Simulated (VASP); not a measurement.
# Si5F (P-6m2) in VASP: notebook

Si5F is run at these levels: PBE; tasks: single point, relaxation of cell and atoms.

Program: VASP 6.6.1. These are calculated values, not measurements. Logs are shortened: lines on timing, memory, paths and dates and some standing lists are left out, and cuts for length are marked.

## Step 1: The cell of the first run

The structure is hexagonal, space group P-6m2 (No. 187). Conventional cell: a = 2.669 Å, b = 2.669 Å, c = 13.295 Å, α = 90.00°, β = 90.00°, γ = 120.00°. Si (site symmetry 3m) has 3 F at 2.48 Å and 9 Si at 2.67 to 2.82 Å within 3.3 Å. Si (site symmetry 3m) has 12 Si at 2.67 to 2.82 Å within 3.5 Å. Within 3.5 Å of Si (site symmetry -6m2) lie 12 Si at 2.67 to 2.80 Å. Within 3.3 Å of F (site symmetry -6m2) lie 6 Si at 2.48 Å and 6 F at 2.67 Å.

The cell was built from a structure type or drawn by symmetry, and may not be a known phase.

## Step 2: Single point, PBE

INCAR

```
SYSTEM = Si5F
ALGO = Normal
EDIFF = 1E-6
ENCUT = 520
GGA = PE
ISIF = 2
ISMEAR = 0
LASPH = .TRUE.
LCHARG = .TRUE.
LELF = .TRUE.
LREAL = .FALSE.
LVHAR = .TRUE.
LWAVE = .FALSE.
NBANDS = 22
NELM = 80
PREC = Accurate
SIGMA = 0.1
```

KPOINTS

```
k-points
0
G
  12 12 4
  0 0 0
```

POSCAR

```
Si5F
1.0
    2.6686075624      0.0000000000      0.0000000000
   -1.3343037812      2.3110819418      0.0000000000
    0.0000000000      0.0000000000     13.2949399516
Si F
5 1
Direct
    0.6666666667      0.3333333333      0.8535489117
    0.3333333333      0.6666666667      0.6760320096
    0.6666666667      0.3333333333      0.5000000000
    0.3333333333      0.6666666667      0.3239679904
    0.6666666667      0.3333333333      0.1464510883
    0.3333333333      0.6666666667      0.0000000000
```

Potentials or basis: VASP PAW PBE potentials, release 64 (Si, F).

Started as:

```
cat potpaw_PBE.64/Si/POTCAR potpaw_PBE.64/F/POTCAR > POTCAR
mpirun -np 1 vasp_std > vasp.out
```

OUTCAR:

```text
SYSTEM = Si5F
   EDIFF = 1E-6
   ENCUT = 520
   GGA = PE
   ISIF = 2
   ISMEAR = 0
   LASPH = .TRUE.
   LREAL = .FALSE.
   NELM = 80
   PREC = Accurate

 ion  position               nearest neighbor table
   1  0.667  0.333  0.854-   6 2.48   6 2.48   6 2.48   2 2.82   2 2.82   2 2.82
   2  0.333  0.667  0.676-   3 2.80   3 2.80   3 2.80   1 2.82   1 2.82   1 2.82
   3  0.667  0.333  0.500-   2 2.80   4 2.80   2 2.80   4 2.80   2 2.80   4 2.80
   4  0.333  0.667  0.324-   3 2.80   3 2.80   3 2.80   5 2.82   5 2.82   5 2.82
   5  0.667  0.333  0.146-   6 2.48   6 2.48   6 2.48   4 2.82   4 2.82   4 2.82
   6  0.333  0.667  0.000-   1 2.48   5 2.48   1 2.48   5 2.48   1 2.48   5 2.48

  LATTYP: Found a hexagonal cell.
 ALAT       =     2.6686075624
 C/A-ratio  =     4.9819764206

  Lattice vectors:

 A1 = (   2.6686075624,   0.0000000000,   0.0000000000)
 A2 = (  -1.3343037812,   2.3110819418,   0.0000000000)
 A3 = (   0.0000000000,   0.0000000000,  13.2949399516)

Analysis of symmetry for initial positions (statically):
=====================================================================
 Subroutine PRICEL returns:
 Original cell was already a primitive cell.

 Routine SETGRP: Setting up the symmetry group for a
 hexagonal supercell.

 Subroutine GETGRP returns: Found 12 space group operations
 (whereof 12 operations were pure point group operations)
 out of a pool of 24 trial point group operations.

The static configuration has the point symmetry D_3h.

Analysis of symmetry for dynamics (positions and initial velocities):
=====================================================================
 Subroutine PRICEL returns:
 Original cell was already a primitive cell.

 Routine SETGRP: Setting up the symmetry group for a
 hexagonal supercell.

 Subroutine GETGRP returns: Found 12 space group operations
 (whereof 12 operations were pure point group operations)
 out of a pool of 24 trial point group operations.

The dynamic configuration has the point symmetry D_3h.

 Subroutine INISYM returns: Found 12 space group operations
 (whereof 12 operations are pure point group operations),
 and found     1 'primitive' translations

----------------------------------------------------------------------------------------

                                     Primitive cell

  volume of cell :      81.9948

  direct lattice vectors                    reciprocal lattice vectors
     2.668607562  0.000000000  0.000000000     0.374727260  0.216348884  0.000000000
    -1.334303781  2.311081942  0.000000000     0.000000000  0.432697769  0.000000000
     0.000000000  0.000000000 13.294939952     0.000000000  0.000000000  0.075216586

  length of vectors
     2.668607562  2.668607562 13.294939952     0.432697769  0.432697769  0.075216586

  position of ions in fractional coordinates (direct lattice)
     0.666666667  0.333333333  0.853548912
     0.333333333  0.666666667  0.676032010
     0.666666667  0.333333333  0.500000000
     0.333333333  0.666666667  0.323967990
     0.666666667  0.333333333  0.146451088
     0.333333333  0.666666667  0.000000000

  ion indices of the primitive-cell ions
   primitive index   ion index
                 1           1
                 2           2
                 3           3
                 4           4
                 5           5
                 6           6

----------------------------------------------------------------------------------------

 KPOINTS: k-points

Automatic generation of k-mesh.
 Grid dimensions read from file:
 generate k-points for:   12   12    4

 Generating k-lattice:

  Cartesian coordinates                     Fractional coordinates (reciprocal lattice)
     0.031227272  0.018029074  0.000000000     0.083333333  0.000000000  0.000000000
     0.000000000  0.036058147  0.000000000     0.000000000  0.083333333  0.000000000
     0.000000000  0.000000000  0.018804147     0.000000000  0.000000000  0.250000000

  Length of vectors
     0.036058147  0.036058147  0.018804147

  Shift w.r.t. Gamma in fractional coordinates (k-lattice)
     0.000000000  0.000000000  0.000000000

 Subroutine IBZKPT returns following result:
 ===========================================

 Found     57 irreducible k-points:

 Following reciprocal coordinates:
            Coordinates               Weight
  0.000000  0.000000  0.000000      1.000000
  0.083333 -0.000000  0.000000      6.000000
  0.166667 -0.000000  0.000000      6.000000
  0.250000 -0.000000  0.000000      6.000000
  0.333333 -0.000000  0.000000      6.000000
  0.416667 -0.000000  0.000000      6.000000
[... 16 lines left out ...]
  0.250000 -0.000000  0.250000     12.000000
  0.333333 -0.000000  0.250000     12.000000
 [... further k-points ...]
   k-points           NKPTS =     57   k-points in BZ     NKDIM =     57   number of bands    NBANDS=     22
   number of dos      NEDOS =    301   number of ions     NIONS =      6
   total plane-waves  NPLWV =  40000
   dimension x,y,z NGX =    20 NGY =   20 NGZ =  100
   dimension x,y,z NGXF=    40 NGYF=   40 NGZF=  200
   ions per type =               5   1
   NGX,Y,Z   is equivalent  to a cutoff of  12.46, 12.46, 12.50 a.u.
   NGXF,Y,Z  is equivalent  to a cutoff of  24.92, 24.92, 25.01 a.u.
 SYSTEM =  Si5F
   PREC   = accura    normal or accurate (medium, high low for compatibility)
   ISTART =      0    job   : 0-new  1-cont  2-samecut
   ICHARG =      2    charge: 1-file 2-atom 10-const
   ISPIN  =      1    spin polarized calculation?
   LNONCOLLINEAR =      F non collinear calculations
   LSORBIT =      F    spin-orbit coupling
   LASPH  =      T    aspherical Exc in radial PAW
   ENCUT  =  520.0 eV  38.22 Ry    6.18 a.u.   4.96  4.96 24.72*2*pi/ulx,y,z
   NELM   =     80;   NELMIN=  2; NELMDL= -5     # of ELM steps
   EDIFF  = 0.1E-05   stopping-criterion for ELM
   LREAL  =      F    real-space projection
[... 7 lines left out ...]
   TEBEG  =    0.0;   TEEND  =   0.0 temperature during run
   PSTRESS=    0.0 pullay stress
   NELECT =      27.0000    total number of electrons
   NUPDOWN=      -1.0000    fix difference up-down
   EMIN   =  10.00;   EMAX   =-10.00  energy-range for DOS
   EFERMI =   0.00;   METHOD = LEGACY
   ISMEAR =     0;   SIGMA  =   0.10  broadening in eV -4-tet -1-fermi 0-gaus
   EFERMI_NEDOS =   21; number of points for ismear=-14 and -15
   IALGO  =     38    algorithm
   IMIX   =      4    mixing-type and parameters
     AMIX     =   0.40;   BMIX     =  1.00
     AMIX_MAG =   1.60;   BMIX_MAG =  1.00
  volume/ion in A,a.u.               =      13.67        92.22
  Fermi-wavevector in a.u.,A,eV,Ry     =   1.130491  2.136319 17.388393  1.278011
  Thomas-Fermi vector in A             =   2.267188
   LORBIT       =      0    0 simple, 1 ext, 2 COOP (PROOUT), +10 PAW based schemes
   GGA     = PE    functional components
   LHFCALC =     F    Hartree Fock is set to
   AEXX    =    0.0000 exact exchange contribution
   IVDW    =     0    specifies the selected vdW correction
   LEPSILON=     F    determine dielectric tensor
   LRPA    =     F    only Hartree local field effects (RPA)
 non-spin polarized calculation
 Gauss-broadening in eV      SIGMA  =   0.10
  energy-cutoff  :      520.00
  volume of cell :       81.99
 maximum number of plane-waves:      2259
 NGX is ok and might be reduce to    20
   NGX =  9   NGY =  9   NGZ = 49

 number of electron      26.9999991 magnetization

 Free energy of the ion-electron system (eV)
  ---------------------------------------------------
  ext. energy  EPLUGINS =         0.00000000
  ---------------------------------------------------
  free energy    TOTEN  =       -28.25681419 eV

  energy without entropy =      -28.24892666  energy(sigma->0) =      -28.25287043

 E-fermi :   9.0300     XC(G=0): -11.0882

 val. band max:        9.0107135100   @ k =   0.3333   0.3333   0.0000
 cond. band min:       9.0519659288   @ k =   0.0833  -0.0000   0.5000
 fundamental gap:      0.0412524189
 Fermi energy:         9.0300451133

 k-point     1 :       0.0000    0.0000    0.0000
  band No.  band energies     occupation
      1     -14.7571      2.00000
      2      -5.1059      2.00000
      3      -4.5364      2.00000
      4      -3.2193      2.00000
      5      -2.2983      2.00000
      6      -0.0623      2.00000
[... 14 lines left out ...]
     21      19.8508      0.00000
     22      19.8795      0.00000

 k-point     2 :       0.0833   -0.0000    0.0000
  band No.  band energies     occupation
      1     -14.7097      2.00000
      2      -4.9177      2.00000
      3      -4.3489      2.00000
      4      -3.0377      2.00000
      5      -2.1173      2.00000
      6       0.1105      2.00000
[... 14 lines left out ...]
     21      18.7547      0.00000
     22      18.8172      0.00000

 k-point     3 :       0.1667   -0.0000    0.0000
  band No.  band energies     occupation
      1     -14.5778      2.00000
      2      -4.3540      2.00000
      3      -3.7881      2.00000
      4      -2.4951      2.00000
      5      -1.5774      2.00000
      6       0.6193      2.00000
[... 14 lines left out ...]
     21      16.8883      0.00000
     22      17.4749      0.00000
[... 476 lines left out ...]
 k-point    23 :       0.2500   -0.0000    0.2500
  band No.  band energies     occupation
      1     -14.3913      2.00000
      2      -3.4361      2.00000
      3      -2.7951      2.00000
      4      -1.7671      2.00000
      5      -0.4430      2.00000
      6       1.1261      2.00000
[... 14 lines left out ...]
     21      16.1053      0.00000
     22      16.3408      0.00000

 k-point    24 :       0.3333   -0.0000    0.2500
  band No.  band energies     occupation
      1     -14.1971      2.00000
      2      -2.1340      2.00000
      3      -1.5119      2.00000
      4      -0.5258      2.00000
      5       0.7139      2.00000
      6       2.1041      2.00000
[... 14 lines left out ...]
     21      14.6394      0.00000
     22      15.5485      0.00000

 [... further k-points ...]

------------------------ aborting loop because EDIFF is reached ----------------------------------------

  FORCE on cell =-STRESS in cart. coord.  units (eV):
  Direction    XX          YY          ZZ          XY          YZ          ZX
  --------------------------------------------------------------------------------------
  -------------------------------------------------------------------------------------
  Total       -0.0385556     -0.0385556     -0.0390778      0.0000000      0.0000000      0.0000000
  in kB       -0.7533763     -0.7533763     -0.7635792      0.0000000      0.0000000      0.0000000
  external PRESSURE =      -0.7567772 kB  Pullay stress =       0.0000000 kB

 VOLUME and BASIS-vectors are now :
 -----------------------------------------------------------------------------
  energy-cutoff  :      520.00
  volume of cell :       81.99
      direct lattice vectors                 reciprocal lattice vectors
     2.668607562  0.000000000  0.000000000     0.374727260  0.216348884  0.000000000
    -1.334303781  2.311081942  0.000000000     0.000000000  0.432697769  0.000000000
     0.000000000  0.000000000 13.294939952     0.000000000  0.000000000  0.075216586

 POSITION                                       TOTAL-FORCE (eV/Angst)
 -----------------------------------------------------------------------------------
      1.33430      0.77036     11.34788         0.000000      0.000000     -0.008695
     -0.00000      1.54072      8.98780         0.000000     -0.000000     -0.000122
      1.33430      0.77036      6.64747        -0.000000      0.000000      0.000000
     -0.00000      1.54072      4.30713        -0.000000     -0.000000      0.000122
      1.33430      0.77036      1.94706         0.000000      0.000000      0.008695
     -0.00000      1.54072      0.00000        -0.000000      0.000000      0.000000
 -----------------------------------------------------------------------------------
    total drift:                               -0.000001      0.000001     -0.000000

  FREE ENERGIE OF THE ION-ELECTRON SYSTEM (eV)
  ---------------------------------------------------
  free  energy   TOTEN  =       -28.2568141921 eV

  energy  without entropy=      -28.2489266612  energy(sigma->0) =      -28.25287043
```

It took 95 s on 1 thread of Intel Xeon Platinum 8259CL at 2.50GHz (Skylake/Cascade Lake), shared host; peak memory 0.23 GiB.

Results:

- Free energy: -28.2568 eV
- Pressure: -0.1 GPa
- Largest force: 0.009 eV/Å
- Band gap on the k mesh: zero (an odd number of electrons rules out a gap without spin polarisation)

Forces in eV/Å, atoms in the order of the input:
```
Si   0.000  0.000 -0.009
Si   0.000  0.000  0.000
Si   0.000  0.000  0.000
Si   0.000  0.000  0.000
Si   0.000  0.000  0.009
F    0.000  0.000  0.000
```

Caveat: an odd number of electrons without spin polarisation forces a metal; a magnetic or distorted state may lie lower.

## Step 3: Single point, PBE, collinear spin

This run uses another cell than the first one, of 17.57 Å³/atom.

INCAR

```
SYSTEM = Si5F
PREC = Accurate ; ENCUT = 520
EDIFF = 1E-7 ; ISMEAR = 0
SIGMA = 0.1 ; LREAL = .FALSE.
LASPH = .TRUE. ; NELM = 150
ALGO = Normal ; ISIF = 2
LWAVE = .FALSE. ; LCHARG = .TRUE.
ISPIN = 2 ; MAGMOM = 0 0 0 0 0 1
LORBIT = 11 ; GGA = PE
LELF = .TRUE. ; LVHAR = .TRUE.
NBANDS = 26
```

KPOINTS

```
regular mesh
0
G
  6 6 2
  0 0 0
```

POSCAR

```
Si5F
1.0
    2.8730201800      0.0000000000      0.0000000000
   -1.4365100900      2.4881084700      0.0000000000
    0.0000000000      0.0000000000     14.7469713100
Si F
5 1
Direct
    0.6666666700      0.3333333300      0.8184250000
    0.3333333300      0.6666666700      0.6598208500
    0.6666666700      0.3333333300      0.5000000000
    0.3333333300      0.6666666700      0.3401791500
    0.6666666700      0.3333333300      0.1815750000
    0.3333333300      0.6666666700      0.0000000000
```

Potentials or basis: VASP PAW PBE potentials, release 64 (Si, F).

Started as:

```
cat potpaw_PBE.64/Si/POTCAR potpaw_PBE.64/F/POTCAR > POTCAR
mpirun -np 1 vasp_std > vasp.out
```

It took 3 min on 1 thread of Intel Xeon Platinum 8259CL at 2.50GHz (Skylake/Cascade Lake), shared host; peak memory 0.3 GiB.

The run converged. Its results:

```
Free energy                                           : -25.8949 eV
Pressure                                              : -10.5 GPa
Largest force                                         : 0.628 eV/Å
Net moment                                            : 0.00 μB per cell
Valence electrons inside the program's atomic spheres : Si 1.45, 1.51, 1.50 (equal values listed once); F 5.91
```

Forces in eV/Å, atoms in the order of the input:
```
Si   0.000  0.000  0.628
Si   0.000  0.000 -0.179
Si   0.000  0.000  0.000
Si   0.000  0.000  0.179
Si   0.000  0.000 -0.628
F    0.000  0.000  0.000
```

Stress tensor (GPa, compression positive):
```
 -7.25   0.00   0.00
  0.00  -7.25   0.00
  0.00   0.00 -17.02
```

Levels at points of the mesh, in eV from the Fermi level:
Spin up:
| k point | band 9 | band 10 | band 11 | band 12 | band 13 | band 14 | band 15 | band 16 | band 17 | band 18 |
| --- | --- | --- | --- | --- | --- | --- | --- | --- | --- | --- |
| (0.00, 0.00, 0.00) | -1.79 | 0.04 | 0.04 | 1.23 | 3.50 | 7.10 | 7.23 | 7.23 | 7.69 | 7.69 |
| (0.50, 0.00, 0.00) | -3.52 | -2.64 | -2.13 | -1.53 | -1.33 | -0.30 | 0.27 | 1.57 | 2.42 | 3.03 |
| (0.00, 0.00, 0.50) | -0.80 | 0.04 | 0.04 | 0.50 | 4.08 | 6.50 | 7.23 | 7.23 | 7.69 | 7.69 |
| (0.50, 0.00, 0.50) | -3.53 | -2.63 | -2.14 | -1.80 | -0.96 | -0.30 | 0.11 | 1.59 | 2.44 | 3.03 |
Spin down:
| k point | band 9 | band 10 | band 11 | band 12 | band 13 | band 14 | band 15 | band 16 | band 17 | band 18 |
| --- | --- | --- | --- | --- | --- | --- | --- | --- | --- | --- |
| (0.00, 0.00, 0.00) | -1.79 | 0.04 | 0.04 | 1.23 | 3.50 | 7.10 | 7.23 | 7.23 | 7.69 | 7.69 |
| (0.50, 0.00, 0.00) | -3.52 | -2.64 | -2.13 | -1.53 | -1.33 | -0.30 | 0.27 | 1.57 | 2.42 | 3.03 |
| (0.00, 0.00, 0.50) | -0.80 | 0.04 | 0.04 | 0.50 | 4.08 | 6.50 | 7.23 | 7.23 | 7.69 | 7.69 |
| (0.50, 0.00, 0.50) | -3.53 | -2.63 | -2.14 | -1.80 | -0.96 | -0.30 | 0.11 | 1.59 | 2.44 | 3.03 |

Caveat: the k points lie up to 0.42 Å⁻¹ apart.

## Step 4: Single point, PBE

INCAR

```
PREC = Accurate ; ENCUT = 520
EDIFF = 1E-7 ; ISMEAR = 0
SIGMA = 0.1 ; LREAL = False
LASPH = True ; NELM = 100
ALGO = Normal ; ISIF = 2
LWAVE = False ; LCHARG = False
GGA = PE ; NBANDS = 22
```

KPOINTS

```
Automatic mesh
0
Gamma
  18 18 4
```

POSCAR

```
Si5F
1.0
    2.6759872182      0.0000000000      0.0000000000
   -1.3379936091      2.3174729111      0.0000000000
    0.0000000000      0.0000000000     13.2200161816
Si F
5 1
Direct
    0.6666666667      0.3333333333      0.8527270779
    0.3333333333      0.6666666667      0.6744492365
    0.6666666667      0.3333333333      0.5000000000
    0.3333333333      0.6666666667      0.3255507635
    0.6666666667      0.3333333333      0.1472729221
    0.3333333333      0.6666666667      0.0000000000
```

Started as:

```
cat potpaw_PBE.64/Si/POTCAR potpaw_PBE.64/F/POTCAR > POTCAR
mpirun -np 1 vasp_std > vasp.out
```

Run time: 3 min. Hardware: 1 thread of Intel Xeon Platinum 8259CL at 2.50GHz (Skylake/Cascade Lake), shared host; peak memory 0.28 GiB.

Results (log left out):

```yaml
Free_energy: -28.2813 eV
Pressure: -0.1 GPa
Largest_force: 0.005 eV/Å
Band_gap_on_the_k_mesh: zero (an odd number of electrons rules out a gap without spin polarisation)
```

Forces in eV/Å, atoms in the order of the input:
```
Si   0.000  0.000  0.003
Si   0.000  0.000 -0.005
Si   0.000  0.000  0.000
Si   0.000  0.000  0.005
Si   0.000  0.000 -0.003
F    0.000  0.000  0.000
```

Levels at points of the mesh, in eV from the Fermi level:
```
           k point  band 10  band 11  band 12  band 13  band 14  band 15  band 16  band 17  band 18  band 19
(0.00, 0.00, 0.00)    -3.26    -3.05     1.43     2.95     7.55     9.29     9.44     9.44     9.99     9.99
(0.50, 0.00, 0.00)    -4.39    -3.86    -3.17    -2.52    -2.09     0.39     1.38     2.79     3.86     4.22
(0.00, 0.00, 0.50)    -3.26    -1.28    -0.13     4.36     6.14     9.44     9.44    10.00    10.00    10.65
(0.50, 0.00, 0.50)    -4.32    -3.86    -3.53    -2.79    -1.54     0.20     1.46     2.64     3.83     4.21
```

Caveat: an odd number of electrons without spin polarisation forces a metal; a magnetic or distorted state may lie lower.

[end of part 1 of 2]

The «fundamental gap» in VASP's log is the distance between the sampled levels on either side of the Fermi energy, which even a metal has on a finite mesh.
